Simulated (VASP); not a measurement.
# PbS (F-43m) in VASP: notebook

PbS is run at these levels: r2SCAN, PBE, PBEsol; tasks: G0W0 quasiparticle levels.

Program: VASP 6.6.1. These are calculated values, not measurements. Logs are shortened: lines on timing, memory, paths and dates and some standing lists are left out, and cuts for length are marked.

### 1 The cell of the first run

It takes space group F-43m (No. 216, cubic). The conventional cell has a = 6.602 Å, b = 6.602 Å, c = 6.602 Å, α = 90.00°, β = 90.00°, γ = 90.00°. Pb (site symmetry -43m) has 4 S at 2.86 Å within 3.8 Å. S (site symmetry -43m) has 4 Pb at 2.86 Å within 3.8 Å.

### 2 G0W0 quasiparticle levels, r2SCAN

POSCAR

```
PbS
1.0
    0.0000000000      3.3009775035      3.3009775035
    3.3009775035      0.0000000000      3.3009775035
    3.3009775035      3.3009775035      0.0000000000
Pb S
1 1
Direct
    0.0000000000      0.0000000000      0.0000000000
    0.2500000000      0.2500000000      0.2500000000
```

INCAR.step1

```
  ALGO = Normal
  EDIFF = 1E-8
  ENCUT = 500
  ISMEAR = 0
  LASPH = True
  LCHARG = False
  LMIXTAU = True
  LREAL = False
  LWAVE = True
  METAGGA = R2SCAN
  NELM = 80
  PREC = Accurate
  SIGMA = 0.01
```

INCAR.step2

```
  ALGO = Exact
  EDIFF = 1E-8
  ENCUT = 500
  ISMEAR = 0
  ISTART = 1
  LASPH = True
  LCHARG = False
  LMIXTAU = True
  LOPTICS = True
  LREAL = False
  LWAVE = True
  METAGGA = R2SCAN
  NBANDS = 106
  NELM = 1
  PREC = Accurate
  SIGMA = 0.01
```

INCAR.step3

```
  ALGO = EVGW0
  EDIFF = 1E-8
  ENCUT = 500
  ENCUTGW = 100.0
  ISMEAR = 0
  ISTART = 1
  LASPH = True
  LCHARG = False
  LMIXTAU = True
  LREAL = False
  LWAVE = False
  METAGGA = R2SCAN
  NBANDS = 106
  NBANDSGW = 19
  NELMGW = 1
  NOMEGA = 48
  PREC = Accurate
  PRECFOCK = Fast
  SIGMA = 0.01
```

KPOINTS

```
k-points
0
Gamma
  2 2 2
```

Potentials or basis: VASP PAW PBE potentials, release 64 (Pb_d_GW, S_GW).

Started as:

```bash
> cat potpaw_PBE.64/Pb_d_GW/POTCAR potpaw_PBE.64/S_GW/POTCAR > POTCAR
> cp INCAR.step1 INCAR
> mpirun -np 1 vasp_std > vasp.out
> cp INCAR.step2 INCAR
> mpirun -np 1 vasp_std > vasp.out
> cp INCAR.step3 INCAR
> mpirun -np 1 vasp_std > vasp.out
```

OUTCAR:

```text
EDIFF = 1E-8
   ENCUT = 500
   ENCUTGW = 100.0
   ISMEAR = 0
   ISTART = 1
   LASPH = True
   LREAL = False
   METAGGA = R2SCAN
   NELMGW = 1
   PREC = Accurate
   PRECFOCK = Fast

 ion  position               nearest neighbor table
   1  0.000  0.000  0.000-
   2  0.250  0.250  0.250-

  LATTYP: Found a face centered cubic cell.
 ALAT       =     6.6019550070

  Lattice vectors:

 A1 = (   0.0000000000,   3.3009775035,   3.3009775035)
 A2 = (   3.3009775035,   0.0000000000,   3.3009775035)
 A3 = (   3.3009775035,   3.3009775035,   0.0000000000)

Analysis of symmetry for initial positions (statically):
=====================================================================
 Subroutine PRICEL returns:
 Original cell was already a primitive cell.

 Routine SETGRP: Setting up the symmetry group for a
 face centered cubic supercell.

 Subroutine GETGRP returns: Found 24 space group operations
 (whereof 24 operations were pure point group operations)
 out of a pool of 48 trial point group operations.

The static configuration has the point symmetry T_d .

Analysis of symmetry for dynamics (positions and initial velocities):
=====================================================================
 Subroutine PRICEL returns:
 Original cell was already a primitive cell.

 Routine SETGRP: Setting up the symmetry group for a
 face centered cubic supercell.

 Subroutine GETGRP returns: Found 24 space group operations
 (whereof 24 operations were pure point group operations)
 out of a pool of 48 trial point group operations.

The dynamic configuration has the point symmetry T_d .

 Subroutine INISYM returns: Found 24 space group operations
 (whereof 24 operations are pure point group operations),
 and found     1 'primitive' translations

----------------------------------------------------------------------------------------

                                     Primitive cell

  volume of cell :      71.9379

  direct lattice vectors                    reciprocal lattice vectors
     0.000000000  3.300977503  3.300977503    -0.151470284  0.151470284  0.151470284
     3.300977503  0.000000000  3.300977503     0.151470284 -0.151470284  0.151470284
     3.300977503  3.300977503  0.000000000     0.151470284  0.151470284 -0.151470284

  length of vectors
     4.668287155  4.668287155  4.668287155     0.262354228  0.262354228  0.262354228

  position of ions in fractional coordinates (direct lattice)
     0.000000000  0.000000000  0.000000000
     0.250000000  0.250000000  0.250000000

  ion indices of the primitive-cell ions
   primitive index   ion index
                 1           1
                 2           2

----------------------------------------------------------------------------------------

 KPOINTS: k-points

Automatic generation of k-mesh.
 Grid dimensions read from file:
 generate k-points for:    2    2    2

 Generating k-lattice:

  Cartesian coordinates                     Fractional coordinates (reciprocal lattice)
    -0.075735142  0.075735142  0.075735142     0.500000000  0.000000000  0.000000000
     0.075735142 -0.075735142  0.075735142     0.000000000  0.500000000  0.000000000
     0.075735142  0.075735142 -0.075735142     0.000000000  0.000000000  0.500000000

  Length of vectors
     0.131177114  0.131177114  0.131177114

  Shift w.r.t. Gamma in fractional coordinates (k-lattice)
     0.000000000  0.000000000  0.000000000

 Subroutine IBZKPT returns following result:
 ===========================================

 Found      3 irreducible k-points:

 Following reciprocal coordinates:
            Coordinates               Weight
  0.000000  0.000000  0.000000      1.000000
  0.500000  0.000000  0.000000      4.000000
  0.500000  0.500000  0.000000      3.000000
   k-points           NKPTS =      3   k-points in BZ     NKDIM =      8   number of bands    NBANDS=    106
   number of dos      NEDOS =    301   number of ions     NIONS =      2
   total plane-waves  NPLWV =  46656
   dimension x,y,z NGX =    36 NGY =   36 NGZ =   36
   dimension x,y,z NGXF=    72 NGYF=   72 NGZF=   72
   ions per type =               1   1
   NGX,Y,Z   is equivalent  to a cutoff of  12.82, 12.82, 12.82 a.u.
   NGXF,Y,Z  is equivalent  to a cutoff of  25.64, 25.64, 25.64 a.u.
 SYSTEM =  unknown system
   PREC   = accura    normal or accurate (medium, high low for compatibility)
   ISTART =      1    job   : 0-new  1-cont  2-samecut
   ICHARG =      0    charge: 1-file 2-atom 10-const
   ISPIN  =      1    spin polarized calculation?
   LNONCOLLINEAR =      F non collinear calculations
   LSORBIT =      F    spin-orbit coupling
   LASPH  =      T    aspherical Exc in radial PAW
   ENCUT  =  500.0 eV  36.75 Ry    6.06 a.u.   8.51  8.51  8.51*2*pi/ulx,y,z
   NELM   =     60;   NELMIN=  2; NELMDL=  0     # of ELM steps
   EDIFF  = 0.1E-07   stopping-criterion for ELM
   LREAL  =      F    real-space projection
   EDIFFG = 0.1E-06   stopping-criterion for IOM
   NSW    =      0    number of steps for IOM
   IBRION =     -1    ionic relax: 0-MD 1-quasi-New 2-CG
   NFREE  =      0    steps in history (QN), initial steepest desc. (CG)
   ISIF   =      0    stress and relaxation
   ISYM   =      3    0-nonsym 1-usesym 2-fastsym
   POTIM  = 0.5000    time-step for ionic-motion
   TEBEG  =    0.0;   TEEND  =   0.0 temperature during run
   PSTRESS=    0.0 pullay stress
   NELECT =      22.0000    total number of electrons
   NUPDOWN=      -1.0000    fix difference up-down
   EMIN   =  10.00;   EMAX   =-10.00  energy-range for DOS
   EFERMI =   0.00;   METHOD = LEGACY
   ISMEAR =     0;   SIGMA  =   0.01  broadening in eV -4-tet -1-fermi 0-gaus
   EFERMI_NEDOS =   21; number of points for ismear=-14 and -15
   IALGO  =     38    algorithm
   IMIX   =      4    mixing-type and parameters
     AMIX     =   0.40;   BMIX     =  1.00
     AMIX_MAG =   1.60;   BMIX_MAG =  1.00
  volume/ion in A,a.u.               =      35.97       242.73
  Fermi-wavevector in a.u.,A,eV,Ry     =   1.102969  2.084308 16.552029  1.216540
  Thomas-Fermi vector in A             =   2.239420
   LORBIT       =      0    0 simple, 1 ext, 2 COOP (PROOUT), +10 PAW based schemes
   METAGGA = R2SCAN    functional components
   LHFCALC =     T    Hartree Fock is set to
   PRECFOCK=fast      Normal, Fast or Accurate (Low or Medium for compatibility)
   ENCUT4O =  -1.0   cutoff for four orbital integrals eV
   NKREDX  =     1    reduce k-point grid by
   NKREDY  =     1    reduce k-point grid by
   NKREDZ  =     1    reduce k-point grid by
   AEXX    =    1.0000 exact exchange contribution
   HFSCREEN=    0.0000 screening length (either q_TF or 0.3 A-1)
   HFSCREENC=   0.0000 screening length for correlation (either q_TF or 0.3 A-1)
   ENCUTFOCK=  -1.0 apply spherical cutoff to Coloumb kernel
   IVDW    =     0    specifies the selected vdW correction
   LEPSILON=     F    determine dielectric tensor
   LRPA    =     F    only Hartree local field effects (RPA)
   LRPAFORCE           =     F    calculate RPA forces
   ENCUTGW             = 100.0    cutoff for response function in eV
   ENCUTGWSOFT         =  80.0    soft cutoff for Coulomb kernel in GW response function in eV
   ENCUTLF             =  -1.0    cutoff for local field effects
   NELMGW              =     1    number of iterations in solving QP/BSE equation
   NELMHF              =     1    number of iterations in the inner HF iteration
   NKREDLFX            =     1    NKREDLFY  =   1   NKREDLFZ  =   1
 non-spin polarized calculation
 Gauss-broadening in eV      SIGMA  =   0.01
  energy-cutoff  :      500.00
  volume of cell :       71.94
 maximum number of plane-waves:      1850
 NGX is ok and might be reduce to    36
  NGX = 20; NGY = 20; NGZ = 20
   NGX = 17   NGY = 17   NGZ = 17
 maximum number of plane-waves:       169
 NGX is ok and might be reduce to    18

 QP shifts <psi_nk| G(iteration)W_0 |psi_nk>: iteration 1
 for sc-GW calculations column KS-energies equals QP-energies in previous step
 and V_xc(KS)=  KS-energies - (<T + V_ion + V_H > + <T+V_H+V_ion>^1  + <V_x>^1)

 k-point   1 :       0.0000    0.0000    0.0000
  band No.  KS-energies  QP-energies   sigma(KS)   V_xc(KS)     V^pw_x(r,r')   Z            occupation Imag(sigma)

      1    -140.8879    -166.5489     -29.7216       2.3837     -36.1862       0.7993       2.0000       1.1567
      2     -16.0183     -24.6570     -21.2087     -10.6883     -25.3745       0.8211       2.0000       1.0802
      3     -16.0183     -24.6570     -21.2087     -10.6883     -25.3745       0.8211       2.0000       1.0802
      4     -16.0183     -24.6570     -21.2087     -10.6883     -25.3745       0.8211       2.0000       1.0802
      5     -15.9759     -24.6425     -21.2241     -10.6583     -25.3510       0.8203       2.0000       1.0445
      6     -15.9759     -24.6425     -21.2241     -10.6583     -25.3510       0.8203       2.0000       1.0445
      7     -12.0294     -13.1826     -14.8797     -13.4242     -20.4422       0.7924       2.0000       2.4163
      8      -4.8352      -6.5974     -14.5564     -12.4440     -16.1857       0.8342       2.0000       0.8006
      9      -0.6642      -1.6710     -13.9090     -12.6622     -15.9024       0.8076       2.0000       0.7234
     10      -0.6642      -1.6710     -13.9090     -12.6622     -15.9024       0.8076       2.0000       0.7234
     11      -0.6642      -1.6710     -13.9090     -12.6622     -15.9024       0.8076       2.0000       0.7234
     12       3.9352       4.5381      -8.4425      -9.1532      -5.5793       0.8482       0.0000      -0.6100
     13       3.9352       4.5381      -8.4425      -9.1532      -5.5793       0.8482       0.0000      -0.6100
     14       3.9352       4.5381      -8.4425      -9.1532      -5.5793       0.8482       0.0000      -0.6100
     15       6.6101       6.9005      -5.6807      -6.0157      -2.5506       0.8670       0.0000      -0.6655
     16      10.2629      11.0101      -7.4205      -8.2939      -3.8467       0.8554       0.0000      -0.8473
     17      10.2629      11.0101      -7.4205      -8.2939      -3.8467       0.8554       0.0000      -0.8473
     18      11.1963      11.5921      -5.4362      -5.8898      -1.8608       0.8726       0.0000      -0.9319
     19      11.1963      11.5921      -5.4362      -5.8898      -1.8608       0.8726       0.0000      -0.9319

 k-point   2 :       0.5000    0.0000    0.0000
  band No.  KS-energies  QP-energies   sigma(KS)   V_xc(KS)     V^pw_x(r,r')   Z            occupation Imag(sigma)

      1    -140.8880    -166.6217     -29.7216       2.3834     -36.1862       0.8015       2.0000       1.1567
      2     -16.0549     -24.5499     -21.0931     -10.7403     -25.3188       0.8205       2.0000       1.1238
      3     -16.0071     -24.6459     -21.2179     -10.6850     -25.3763       0.8202       2.0000       1.0721
      4     -16.0071     -24.6459     -21.2179     -10.6850     -25.3763       0.8202       2.0000       1.0721
      5     -15.9714     -24.6214     -21.2328     -10.6626     -25.3620       0.8183       2.0000       1.0443
      6     -15.9714     -24.6214     -21.2328     -10.6626     -25.3620       0.8183       2.0000       1.0443
      7     -11.2814     -12.4569     -15.3687     -13.8755     -20.8863       0.7872       2.0000       2.2738
      8      -6.7347      -8.6980     -14.0456     -11.7126     -16.3177       0.8415       2.0000       1.1251
      9      -1.1770      -2.2349     -13.5256     -12.2232     -15.5174       0.8123       2.0000       0.7508
     10      -1.1770      -2.2349     -13.5256     -12.2232     -15.5174       0.8123       2.0000       0.7508
     11      -0.7591      -1.9116     -12.3036     -10.9113     -13.5419       0.8277       2.0000       0.5664
     12       4.6615       5.3069      -8.4221      -9.1814      -5.4886       0.8500       0.0000      -0.6487
     13       4.6615       5.3069      -8.4221      -9.1814      -5.4886       0.8500       0.0000      -0.6487
     14       5.0323       5.8111      -9.1916     -10.1195      -6.3107       0.8393       0.0000      -0.6429
     15       8.4362       8.7857      -5.1808      -5.5832      -1.9096       0.8684       0.0000      -0.7432
     16      10.0578      10.7595      -7.2569      -8.0718      -3.8535       0.8610       0.0000      -0.8185
     17      10.4278      11.1671      -7.1385      -7.9987      -3.5653       0.8594       0.0000      -0.8796
     18      10.4278      11.1671      -7.1385      -7.9987      -3.5653       0.8594       0.0000      -0.8796
     19      12.1355      12.9264      -7.4284      -8.3480      -3.6644       0.8601       0.0000      -0.9669

 k-point   3 :       0.5000    0.5000    0.0000
  band No.  KS-energies  QP-energies   sigma(KS)   V_xc(KS)     V^pw_x(r,r')   Z            occupation Imag(sigma)

      1    -140.8875    -166.5647     -29.7217       2.3864     -36.1861       0.7997       2.0000       1.1566
      2     -16.0813     -24.5390     -21.0492     -10.7525     -25.2955       0.8214       2.0000       1.1428
      3     -15.9888     -24.6245     -21.2440     -10.6907     -25.3998       0.8183       2.0000       1.0635
      4     -15.9888     -24.6245     -21.2440     -10.6907     -25.3998       0.8183       2.0000       1.0635
      5     -15.9858     -24.6458     -21.2070     -10.6543     -25.3388       0.8206       2.0000       1.0517
      6     -15.9660     -24.6084     -21.2367     -10.6605     -25.3625       0.8171       2.0000       1.0416
      7     -10.9861     -12.1189     -15.5578     -14.1114     -21.1215       0.7832       2.0000       2.2457
      8      -7.1443      -9.2305     -14.0766     -11.6184     -16.3625       0.8486       2.0000       1.1557
      9      -1.8826      -3.0142     -12.9943     -11.6138     -14.9965       0.8197       2.0000       0.7967
     10      -1.8826      -3.0142     -12.9943     -11.6138     -14.9965       0.8197       2.0000       0.7967
     11       0.6956      -0.3006     -13.2170     -11.9995     -14.4416       0.8182       2.0000       0.5302
     12       2.1673       2.5639      -7.1523      -7.6158      -4.3802       0.8556       0.0000      -0.5669
     13       6.6575       7.5347      -9.4382     -10.4713      -6.2487       0.8491       0.0000      -0.7974
     14       6.6575       7.5347      -9.4382     -10.4713      -6.2487       0.8491       0.0000      -0.7974
     15       7.4319       8.0233      -6.8426      -7.5345      -3.6999       0.8548       0.0000      -0.6928
     16      10.2394      10.7696      -7.1802      -7.7940      -3.7284       0.8639       0.0000      -0.8540
     17      11.5003      12.6727      -7.5943      -8.9722      -3.8089       0.8508       0.0000      -0.8868
     18      11.8029      12.7428      -7.5528      -8.6521      -3.8714       0.8551       0.0000      -0.8850
     19      11.8029      12.7428      -7.5528      -8.6521      -3.8714       0.8551       0.0000      -0.8850
```

It took 6.2 min on 1 thread of Intel Xeon 8259CL, shared host; peak memory 0.69 GiB.

What came out:

| Quantity | Value |
| --- | --- |
| Band gap on the k mesh, mean-field level | 1.47 eV, direct |
| Quasiparticle gap | 2.86 eV |
| Least direct quasiparticle gap | 2.86 eV |

Caveat: the k points lie up to 0.82 Å⁻¹ apart; screening cutoff and mesh are small and nothing is extrapolated, so the quasiparticle values aren't converged; spin-orbit coupling is left out, which moves the levels of the heavy elements. A k mesh can miss the band edges.

(Continued in part 2 of 4.)

Follow-up:

There is a warning in the output of one of the VASP runs behind these results (PbS, GW on r2SCAN, 2×2×2 mesh):

```
Automatic setting of frequency mesh for GW failed. Frequency mesh
properly not suitable for determining QP energies. Consider
increasing number of kpoints.
```

The frequency grid, with NOMEGA = 48 and OMEGAMAX left to VASP, is too coarse for a Kohn–Sham gap of 1.47 eV. The warning speaks of k-points, but it appears when OMEGAMAX/NOMEGA is more than about half the Kohn–Sham gap, and a denser frequency grid ends it on the same k mesh.

So the calculation was run again with these lines in the INCAR, all else as before:

```
NOMEGA = 96
OMEGAMAX = 30
```

The warning no longer appears. A third run, with NOMEGA = 192, tests whether that is enough.

|  | first run | second run | third run |
| --- | --- | --- | --- |
| quasiparticle gap (eV) | 2.86 | 2.04 | 2.03 |

The coarse grid made the gap 0.82 eV wider than the second run's. Refining further moves it by only 0.01 eV, so about 2.03 eV is the value to keep from these settings. The k mesh, the bands and the response cutoff are unchanged, so this says nothing about their convergence.

All runs used VASP 6.6.1, the later ones in a build with local bug fixes that don't change this comparison. The second took 5.6 min on one core of an Intel Xeon Platinum 8375C, on a shared host.
